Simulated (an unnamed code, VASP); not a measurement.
# One calculation of MgO, two programs

INCAR

```
SYSTEM = MgO
PREC = Accurate ; ENCUT = 600
EDIFF = 1E-7 ; ISMEAR = 0
SIGMA = 0.01 ; LREAL = .False.
LASPH = .True. ; NELM = 120
ALGO = Normal ; ISIF = 3
LWAVE = .False. ; LCHARG = .False.
GGA = CA ; IBRION = 2
NSW = 80 ; EDIFFG = -0.01
GGA_COMPAT = .False. ; NELMIN = 4
```

File KPOINTS:

```
regular mesh
0
Gamma
  8 8 8
  0 0 0
```

File POSCAR:

```
MgO
1.0
    0.0000000000      2.1085000000      2.1085000000
    2.1085000000      0.0000000000      2.1085000000
    2.1085000000      2.1085000000      0.0000000000
Mg O
1 1
Direct
    0.0000000000      0.0000000000      0.0000000000
    0.5000000000      0.5000000000      0.5000000000
```

Input for the unnamed code:

```yaml
crystal:
  lattice:
    - [0.0, 2.1085, 2.1085]
    - [2.1085, 0.0, 2.1085]
    - [2.1085, 2.1085, 0.0]
  atoms:
    - { symbol: Mg, position: [0.0, 0.0, 0.0] }
    - { symbol: O, position: [0.5, 0.5, 0.5] }
kpoints:
  mp_grid:
    grid: [8, 8, 8]
hamiltonian:
  xc: lda
  dispersion: none
scf:
  occupations:
    method: fixed
relax:
  f_tol: 0.01
  cell: {}
```

Alike in both runs: task relaxation of cell and atoms; functional LDA; k mesh 8 × 8 × 8; no spin polarisation.

|  | VASP | unnamed code |
| --- | --- | --- |
| version | VASP 6.6.1 | unnamed code |
| potentials or method | VASP PAW LDA potentials, release 64 (Mg_sv, O) | plane waves, PAW |
| plane-wave cutoff (eV) | 600 | 420 |
| occupations | gaussian, width 0.01 eV | fixed |
| valence electrons in the cell | 16 | 16 |

VASP gave:

```
relaxed volume (Å³/atom)                                     : 9.01
relaxed cell length with the largest relative difference (Å) : 2.943
```

Q: Which values does the unnamed code return?

A: Relaxed volume (Å³/atom): 8.99; relaxed cell length with the largest relative difference (Å): 2.941.

LDA's correlation is that of Perdew and Zunger in VASP and of Perdew and Wang (1992) in the unnamed code.

Noted on VASP's run: the cutoff is short for stress, so the pressure is rough.

Checking the settings:

A setting needs another look in the VASP run above. ENCUT = 600 eV leaves little margin over the default cutoff (ENMAX) of the Mg_sv potential. An incomplete basis shows most in the stress, where it acts as a false pressure (Pulay stress), and so also in a relaxed cell. The usual choice for stresses is about 1.3 times the largest ENMAX.

The run was repeated with this line in the INCAR, and nothing else changed:

```
ENCUT = 650
```

|  | first run | second run |
| --- | --- | --- |
| relaxed volume per atom (Å³) | 9.01 | 8.99 |
| relaxed length of the first cell vector (Å) | 2.943 | 2.941 |

Here the values hardly move, which could only be known by checking.

Both runs used VASP 6.6.1, the later one in a build with local bug fixes that don't change this comparison.

Launch commands:

- VASP: `mpirun -np 1 vasp_std > vasp.out`
- unnamed code (from a Python script): `python mgo_lattice.py`
